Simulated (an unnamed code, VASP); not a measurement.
## Cross-check of Mg2Sc (Mg-Sc-Mg stack, (100) layers) between VASP and the unnamed code

One calculation is typed for both programs; each brings its own data sets. How far apart do they land? Of the first pair: The structure shown is the start of the unnamed-code relaxation below; VASP solves that cell, so the two are compared at the walk's first step.

Main program and level: unnamed code; plane waves, with VASP 6.6.1 beside it; PBEsol.

### 1. Set-up

The cell holds 3 atoms: 2 Mg and 1 Sc. Its edges and angles: a = 3.283 Å, b = 3.283 Å, c = 33.087 Å, α = 90.0°, β = 90.0°, γ = 90.0°. It derives from Mg2Sc. Vacuum lies along c. The height across the vacuum is the one that the program set for its solve, not the one typed.

### 2. The unnamed code: relaxation, PBEsol

The unnamed code runs on its default PAW (the set named soft_2) files.

The two programs are compared at the cell with which this relaxation starts, whose forces are those of its first step.

The input, input.yaml:

```yaml
crystal:
  lattice:
    - [3.28344, 0.0, 0.0]
    - [0.0, 3.28344, 0.0]
    - [0.0, 0.0, 15.64349]
  atoms:
    - { symbol: Mg, position: [0.0, 0.0, 0.351584] }
    - { symbol: Sc, position: [0.5, 0.5, 0.5] }
    - { symbol: Mg, position: [0.0, 0.0, 0.648416] }
  periodic: [true, true, false]
kpoints:
  mp_grid: { grid: [10, 10, 1] }
hamiltonian:
  xc: pbesol
scf:
  occupations: { method: gaussian, width: 0.1 }
output:
  forces: true
  stress: true
  eigenvalues: true
  write_density: true
  write_potential: true
  elf: true
  volumetric_format: npy
relax:
  adjacent_minimum: "off"
  f_tol: 0.005
  max_steps: 80
  cell: { stress_2d_tol: 0.02 }
```

Run with:

```
$ dft run input.yaml --threads 4 --pin off --max-ram 16384MiB --backend cpu --events-out ev --progress --plain --runs-dir out
```

Numbers of over 12 decimals in the logs are rounded to 6 here.

Output:

```text
Warning: crystal.periodic: the lattice vector that does not repeat stood 0.000° off the slab's normal, 15.643 Å along it as the deck builds it. The run solves the slab on a vector along the normal, 33.087 Å long, with every atom where it was (on the deck's vector they left 11.00 Å outside them, and the widest stretch free of ions among them is 2.32 Å). A fractional position that the run reports is one of the run's ce [...]
crystal.periodic: the lattice vector that does not repeat stood 0.000° off the slab's normal, 15.643 Å along it as the deck builds it. The run solves the slab on a vector along the normal, 33.087 Å long, with every atom where it was (on the deck's vector they left 11.00 Å outside them, and the widest stretch free of ions among them is 2.32 Å). A fractional position that the run reports is one of the run's cell, which [...]
Engine: dft, aarch64-unknown-linux-gnu
Pseudopotentials: kind: paw
Pseudopotential: Mg, paw, valence charge 10, recommended cutoff 420 eV (normal), Mg.paw
Pseudopotential: Sc, paw, valence charge 11, recommended cutoff 420 eV (normal), Sc.paw
Functional definition: PBEsol
  exchange = pbesol_x
  correlation = pbesol_c
Crystal: 3 atoms, lattice volume = 356.710 Å³
Basis set: ecut = 420 eV, 7063 PW (Γ), exchange–correlation on 48×48×450 points (8 copies of the dense FFT grid, shifted against one another)
Bands: 20, of which v1, the nominal top of the filled ones, is band 16 counted from 1 (15 counted from 0)
Symmetry: 16 space group operations
Space group: P4/mmm (ITA 123), of the structure as read, at distance tolerance 7.1e-5 Å
k-points: 21 of 100
Non-local potential: Mg, projectors of the file, l = 0: 3, l = 1: 2, l = 2: 1
Non-local potential: Sc, projectors of the file, l = 0: 3, l = 1: 2, l = 2: 3, l = 3: 1
PAW form: soft (Blöchl's): semilocal exchange-correlation on the pseudo side does not see the compensation charge
PAW frozen core: Mg, regenerated for the run's functional, and the local potential with it (the file was generated under x = pbe(κ = 0.804, μ = 0.219515), c = pbe(β = 0.066725))
PAW frozen core: Sc, regenerated for the run's functional, and the local potential with it (the file was generated under x = pbe(κ = 0.804, μ = 0.219515), c = pbe(β = 0.066725))
PAW one-centre angular grid: Mg, 110 points (default); XC on 64 Gauss nodes
PAW one-centre angular grid: Sc, 590 points (default); XC on 64 Gauss nodes
Initial density: superposition of atomic densities (neutral atoms: chi_scale 0, normalization atom), corrected by the library's trained network
Initial wavefunctions: pseudopotential atomic-orbital guess
Functional: x = pbesol(κ = 0.804, μ = 0.123457), c = pbesol(β = 0.046)
SCF iter   1: F=—  HF=-5934.440337 eV  |F-HF|=—  |Δ(HF+E_count)|=         —  Δρ=2.45e-3  dr2=2.80e-2  ethr=1.77e-3  ⟨swp⟩=9.7  Hψ=2478  notcnv=0
[...]
SCF 3 converged in 6 iterations: F = -5934.595908 eV  dr2 = 2.75e-7
relax step   3: F+E_penalty+E_count = -5934.59590762 eV  Δ(F+E_penalty+E_count) = -9.284e-3 eV  max|allowed force component| = 3.936e-2 eV/Å  Δτ_max = 0.0080 Å  P = -0.324 N/m  Ω = 339.149 Å³  energy of the carried Pulay correction = +1.157e-4 eV  fix = [c, alpha, beta]  reactions: c +0.000 N/m  (6 SCF iters, dr2 threshold 3.00e-7 eV, accepted)
[...]
relax step   4: F+E_penalty+E_count = -5934.59934303 eV  Δ(F+E_penalty+E_count) = -3.435e-3 eV  max|allowed force component| = 1.008e-2 eV/Å  Δτ_max = 0.0314 Å  P = +0.024 N/m  Ω = 332.873 Å³  energy of the carried Pulay correction = +1.584e-4 eV  fix = [c, alpha, beta]  reactions: c +0.000 N/m  (6 SCF iters, dr2 threshold 1.23e-7 eV, accepted)
[...]
relax step   5: F+E_penalty+E_count = -5934.59938427 eV  Δ(F+E_penalty+E_count) = -4.124e-5 eV  max|allowed force component| = 1.427e-4 eV/Å  Δτ_max = 0.0043 Å  P = +0.002 N/m  Ω = 332.724 Å³  energy of the carried Pulay correction = +1.594e-4 eV  fix = [c, alpha, beta]  reactions: c +0.000 N/m  (6 SCF iters, dr2 threshold 6.35e-9 eV, accepted)
[...]
relax step   6: F+E_penalty+E_count = -5934.59920982 eV  Δ(F+E_penalty+E_count) = +1.744e-4 eV  max|allowed force component| = 1.576e-4 eV/Å  Δτ_max = 0.0000 Å  P = +0.002 N/m  Ω = 332.724 Å³  fix = [c, alpha, beta]  reactions: c +0.000 N/m  stress off target by 2.13e-3 N/m on what of the cell is left free  SCF on the basis re-selected at this cell (its energy is not comparable with the rows above)  (7 SCF iters)
basis re-selected at this cell: Δ(F+E_penalty+E_count) = +1.744e-4 eV, ΔP = +0.000 N/m vs the last step (what re-selecting the basis moved, of the pressure what is left beyond the Pulay correction that the steps carried, after the strain that the cell walked since its last selection, with what the two solves' SCF thresholds leave and, on support functions, any second-order correction that the steps lacked; it is no m [...]
SCF converged after 7 iterations
Free energy (F): -5934.599210 eV
Harris-Foulkes:  -5934.599210 eV  (|F-HF|=1.03e-10)
Internal energy: -5934.576868 eV  (E = F + TS)
E sigma→0 (E₀):  -5934.588039 eV
Entropy (-TS):   -0.022342 eV (-7.447 meV/atom)
Fermi energy:    -3.108552 eV
--- Per-component energies (eV) ---
  E_band       = -1188.887637
  E_kinetic    = 409.941613
  E_local      = -57886.519144  (includes V_loc(G=0)·N_el)
  E_nonlocal   = 277.973429
  E_hartree    = 28189.973260
  E_xc         = -158.446646
  E_vxc        = -199.975815  (∫ρ·V_xc dr)
  E_paw        = -1494.900640  (= ΣΔE_a)
  E_vpaw       = -170.254280  (= ΣTr[D̂ρ^β])
  E_aug_tail   = 0.000005  (compensation charges beyond the density's cutoff)
  E_ewald      = 24727.154506
  E_core_change = 0.246750  (= ΣΔE_core)
  E_smearing   = -0.022342  (= −TS)
  E_closure    = -0.000000  (closes the sum)
  Σ components = -5934.599210   (vs F -5934.599210, Δ=0.00e0)
--- Forces (eV/Å), atoms counted from 1 ---
  atom   1  Mg    -0.00000000     0.00000000    -0.00015764
  atom   2  Sc    -0.00000000    -0.00000000     0.00000000
  atom   3  Mg    -0.00000000     0.00000000     0.00015764
  max |Σ_I F_I| component: 7.83e-28 eV/Å
--- 2D stress c σ (N/m, compression-positive) ---
        0.002130       0.000000       0.000000
        0.000000       0.002130       0.000000
        0.000000       0.000000       0.000000
  P = ½ c Tr σ = 0.0021 N/m
--- Band table (eV; the first three rows and the last of 21) ---
  k-point 0: bands = [... 12 lower, -8.8438, -7.4863, -5.2637, -3.1531, -2.8133, -2.3002, -0.6911, -0.6911]
  k-point 1: bands = [... 12 lower, -8.6807, -7.3578, -5.1064, -3.0927, -2.7635, -2.2091, -0.8647, -0.6614]
  k-point 2: bands = [... 12 lower, -8.2020, -6.9794, -4.6528, -2.9880, -2.7027, -1.9808, -1.1473, -0.5822]
  k-point 20: bands = [... 12 lower, -4.7585, -3.3816, -3.3816, -1.9786, -1.8592, -1.8592, 0.3133, 0.5223]
--- Relaxed structure (5 steps of the walk, 5 accepted, 1 SCFs on fresh bases) ---
  F+E_penalty+E_count = -5934.59920982 eV   max|allowed force component| = 1.576e-4 eV/Å   (the final SCF, on the basis selected at the relaxed cell)
  cell:  # Å, volume = 332.7242 Å³
    - [3.171127, 0, 0.0]
    - [0, 3.171127, 0.0]
    - [0.0, 0.0, 33.08697684736]
  atoms:
    - { symbol: Mg, position: [0, 0, 0.171283] }
    - { symbol: Sc, position: [0.500000, 0.500000, 0.236400] }
    - { symbol: Mg, position: [0, 0, 0.301516] }
```

Run time: 16 s. Hardware: 4 threads of Arm Neoverse V1, shared host; peak memory 0.67 GiB.

### 3. VASP: single point, PBEsol, start cell, pair 1

The same cell, functional, mesh and smearing now go to VASP, with its own data sets.

Lines of VASP's logs that name or quote its potential files are left out.

The input, INCAR:

```
SYSTEM = Mg2Sc
PREC = Accurate
ENCUT = 520
EDIFF = 1E-06
NELM = 120
ISMEAR = 0
SIGMA = 0.1
LREAL = .FALSE.
ALGO = Normal
GGA = PS
NBANDS = 13
LASPH = .TRUE.
LORBIT = 11
LWAVE = .FALSE.
LCHARG = .FALSE.
ISIF = 2
LDIPOL = .TRUE.
IDIPOL = 3
DIPOL = 0.5 0.5 0.236
LVHAR = .TRUE.
GGA_COMPAT = .FALSE.
NELMDL = -8
KPAR = 2
```

The input, POSCAR:

```
Mg2Sc
1.0
    3.2834400000      0.0000000000      0.0000000000
    0.0000000000      3.2834400000      0.0000000000
    0.0000000000      0.0000000000     33.0869770000
Mg Sc
2 1
Direct
    0.0000000000      0.0000000000      0.1662285739
    0.0000000000      0.0000000000      0.3065704371
    0.5000000000      0.5000000000      0.2363995055
```

The input, KPOINTS:

```
Automatic mesh
0
Gamma
10 10 1
0 0 0
```

The projector-augmented-wave data sets are Mg and Sc_sv (PBE family, release 64).

Run with:

```
$ mpirun -np 2 vasp_std
```

Output:

```text
[banner, memory and clock lines left out]
running    2 mpi-ranks, on    1 nodes
 distrk:  each k-point on    1 cores,    2 groups
 distr:  one band on    1 cores,    1 groups

 POSCAR found type information on POSCAR MgSc
 POSCAR found :  2 types and       3 ions
|                                                                             |
|               ----> ADVICE to this user running VASP <----                  |
|                                                                             |
|     You enforced a specific xc type in the INCAR file but a different       |
|     [... a line on the potential file left out ...]
|     I HOPE YOU KNOW WHAT YOU ARE DOING!                                     |
|                                                                             |

 LDA part: xc-table for (Slater+PW92), standard interpolation
 POSCAR, INCAR and KPOINTS ok, starting setup
 FFT: planning ... GRIDC
 FFT: planning ... GRID_SOFT
 FFT: planning ... GRID
 WAVECAR not read
 entering main loop
       N       E                     dE             d eps       ncg     rms          rms(c)
DAV:   1     0.959888652488E+02    0.95989E+02   -0.59520E+03   786   0.730E+02
DAV:   2    -0.689767918148E+01   -0.10289E+03   -0.99935E+02   715   0.249E+02
DAV:   3    -0.102056278157E+02   -0.33079E+01   -0.31127E+01   799   0.481E+01
DAV:   4    -0.103907128464E+02   -0.18509E+00   -0.17792E+00   814   0.965E+00
DAV:   5    -0.104003476428E+02   -0.96348E-02   -0.95250E-02   864   0.190E+00
DAV:   6    -0.104006255841E+02   -0.27794E-03   -0.27777E-03   779   0.296E-01
DAV:   7    -0.104006320855E+02   -0.65014E-05   -0.65009E-05   858   0.447E-02
DAV:   8    -0.104006322609E+02   -0.17537E-06   -0.17545E-06   711   0.653E-03    0.545E+00
DAV:   9    -0.927631421441E+01    0.11243E+01   -0.23463E+00   839   0.172E+01    0.158E+00
DAV:  10    -0.904914301081E+01    0.22717E+00   -0.31841E-01   636   0.301E+00    0.101E+00
DAV:  11    -0.901329016846E+01    0.35853E-01   -0.17501E-01   953   0.418E+00    0.584E-01
DAV:  12    -0.900340291572E+01    0.98873E-02   -0.19672E-02   844   0.155E+00    0.156E-01
DAV:  13    -0.900359581232E+01   -0.19290E-03   -0.35536E-03   968   0.618E-01    0.621E-02
DAV:  14    -0.900485960896E+01   -0.12638E-02   -0.80900E-04   613   0.146E-01    0.329E-02
DAV:  15    -0.900548462217E+01   -0.62501E-03   -0.21489E-04   672   0.769E-02    0.178E-02
DAV:  16    -0.900599383016E+01   -0.50921E-03   -0.22045E-04   590   0.615E-02    0.131E-02
DAV:  17    -0.900637741813E+01   -0.38359E-03   -0.44350E-05   626   0.357E-02    0.544E-03
DAV:  18    -0.900661720970E+01   -0.23979E-03   -0.17586E-05   661   0.193E-02    0.408E-03
DAV:  19    -0.900670819105E+01   -0.90981E-04   -0.59394E-06   660   0.159E-02    0.150E-03
DAV:  20    -0.900673005089E+01   -0.21860E-04   -0.11957E-06   643   0.612E-03    0.125E-03
DAV:  21    -0.900674259937E+01   -0.12548E-04   -0.36148E-07   503   0.357E-03    0.316E-04
DAV:  22    -0.900674685399E+01   -0.42546E-05   -0.81541E-08   468   0.165E-03    0.242E-04
DAV:  23    -0.900674973035E+01   -0.28764E-05   -0.53425E-08   468   0.106E-03    0.827E-05
DAV:  24    -0.900675014352E+01   -0.41317E-06   -0.90470E-09   433   0.690E-04
   1 F= -.90067501E+01 E0= -.89948423E+01  d E =-.238156E-01
```

From OUTCAR (step 3):

```text
ion  position               nearest neighbor table
   1  0.000  0.000  0.166-   3 3.28   3 3.28   3 3.28   3 3.28
   2  0.000  0.000  0.307-   3 3.28   3 3.28   3 3.28   3 3.28
   3  0.500  0.500  0.236-   2 3.28   2 3.28   2 3.28   2 3.28   1 3.28   1 3.28   1 3.28   1 3.28

  LATTYP: Found a simple tetragonal cell.
 ALAT       =     3.2834400000
 C/A-ratio  =    10.0769245060

 Subroutine GETGRP returns: Found 16 space group operations
 (whereof  8 operations were pure point group operations)

The static configuration has the point symmetry C_4v.
 The point group associated with its full space group is D_4h.

 Found     21 irreducible k-points:

   k-points           NKPTS =     21   k-points in BZ     NKDIM =     21   number of bands    NBANDS=     13

   dimension x,y,z NGX =    24 NGY =   24 NGZ =  250
   dimension x,y,z NGXF=    48 NGYF=   48 NGZF=  500

   ENCUT  =  520.0 eV  38.22 Ry    6.18 a.u.   6.11  6.11 61.52*2*pi/ulx,y,z

   NELECT =      15.0000    total number of electrons

 k-points in reciprocal lattice and weights: Automatic mesh
   0.00000000  0.00000000  0.00000000       0.010
   0.10000000  0.00000000  0.00000000       0.040
   0.20000000  0.00000000  0.00000000       0.040
   0.30000000  0.00000000  0.00000000       0.040
   0.40000000  0.00000000  0.00000000       0.040
   0.50000000  0.00000000  0.00000000       0.020
   0.10000000  0.10000000  0.00000000       0.040
   0.20000000  0.10000000  0.00000000       0.080
   0.30000000  0.10000000  0.00000000       0.080
[...]
0.50000000  0.40000000  0.00000000       0.040
   0.50000000  0.50000000  0.00000000       0.010

 dipolmoment           0.000000      0.000000     -0.000001 electrons x Angstroem

 average (electrostatic) potential at core
       1 -43.5437       2 -43.5437       3 -53.1408

 E-fermi :  -1.8891

 k-point     1 :       0.0000    0.0000    0.0000
  band No.  band energies     occupation
    ...
      4     -30.2253      2.00000
      5      -7.3045      2.00000
      6      -6.1294      2.00000
      7      -3.9890      2.00000
      8      -1.9149      1.28421
      9      -1.7113      0.01192
     10      -1.1897      0.00000
     11       0.2228      0.00000
     12       0.2228      0.00000
     13       1.0146      0.00000

 k-point     2 :       0.1000    0.0000    0.0000
  band No.  band energies     occupation
    ...
      4     -30.2237      2.00000
      5      -7.1547      2.00000
      6      -6.0065      2.00000
      7      -3.8420      2.00000
      8      -1.8628      0.70960
      9      -1.6602      0.00121
     10      -1.1098      0.00000
     11       0.1015      0.00000
     12       0.2475      0.00000
     13       0.8844      0.00000

 k-point     3 :       0.2000    0.0000    0.0000
  band No.  band energies     occupation
    ...
      3     -30.2946      2.00000
      4     -30.2194      2.00000
      5      -6.7130      2.00000
      6      -5.6433      2.00000
      7      -3.4164      2.00000
      8      -1.7729      0.10017
      9      -1.5804      0.00001
     10      -0.9136      0.00000
     11      -0.1125      0.00000
     12       0.3130      0.00000
    ...

  Total       -2.1294706     -2.1294706     -2.2771058      0.0000000      0.0000000      0.0000000
  in kB       -9.5646034     -9.5646034    -10.2277132      0.0000000      0.0000000      0.0000000
  external PRESSURE =      -9.7856400 kB  Pullay stress =       0.0000000 kB

  energy-cutoff  :      520.00
  volume of cell :      356.71
      direct lattice vectors                 reciprocal lattice vectors
     3.283440000  0.000000000  0.000000000     0.304558634  0.000000000  0.000000000
     0.000000000  3.283440000  0.000000000     0.000000000  0.304558634  0.000000000
     0.000000000  0.000000000 33.086977000     0.000000000  0.000000000  0.030223372

 POSITION                                       TOTAL-FORCE (eV/Angst)
 -----------------------------------------------------------------------------------
      0.00000      0.00000      5.50000         0.000000      0.000000      0.487827
      0.00000      0.00000     10.14349         0.000000      0.000000     -0.487827
      1.64172      1.64172      7.82175         0.000000     -0.000000      0.000000
 -----------------------------------------------------------------------------------
    total drift:                                0.000000     -0.000000     -0.000032

  FREE ENERGIE OF THE ION-ELECTRON SYSTEM (eV)
  ---------------------------------------------------
  free  energy   TOTEN  =        -9.0067501435 eV

  energy  without entropy=       -8.9829345393  energy(sigma->0) =       -8.99484234

 vacuum level on the upper side and lower side of the slab         1.263         1.263

 total charge
# of ion       s       p       d       tot
------------------------------------------
    1        0.224   0.100   0.007   0.331
    2        0.224   0.100   0.007   0.331
    3        2.238   6.077   0.985   9.301
--------------------------------------------------
tot          2.686   6.278   0.999   9.963

[... 3 further parts left out ...]
```

The run ends at a pressure of -0.98 GPa, with forces up to 0.49 eV/Å.

### 4. Differences

Known differences besides the potentials themselves: the unnamed code cuts the interaction across the vacuum, VASP repeats the sheet with a dipole correction (LDIPOL); the data sets hold 31 valence electrons in the unnamed code (on its default PAW (the set named soft_2) files) and 15 in VASP; the cutoff is 420 eV in the unnamed code and 520 eV in VASP; the unnamed code makes its cores anew for this functional, VASP keeps those of its PBE data sets. Total energies have different zeros and are not compared.

Forces (eV/Å; atoms numbered as in POSCAR):

| atom | unnamed code x, y, z | VASP x, y, z |
| --- | --- | --- |
| Mg1 | 0.000, 0.000, 0.490 | 0.000, 0.000, 0.488 |
| Mg2 | 0.000, 0.000, -0.490 | 0.000, 0.000, -0.488 |
| Sc3 | 0.000, 0.000, 0.000 | 0.000, 0.000, 0.000 |

The forces differ by 0.8 meV/Å r.m.s., which is 0.3 % of the r.m.s. force of 0.230 eV/Å (both taken over all components). Where the cell holds vacuum, a pressure given here is an average over it and none of the material.

### 5. The unnamed code: relaxation, PBEsol

This run makes the geometry at which the two programs are then compared.

The structure compared here is the end of the unnamed-code relaxation.

This is the run of step 2 again, met here at its other cell.

(Continued in part 2 of 2.)

[Lines on the potential files, build, host, timing and source positions are cut from VASP's logs without a mark.]

[Logs are printed without paths, hosts, clocks, repeated set-up lines and the standing remarks that a program may print on its own settings, such as how far it seeks lower states.]

[Hosts, paths, dates, database ids (printed as entryN), source tags and the programs' standing remarks are cut or masked in the printed files.]
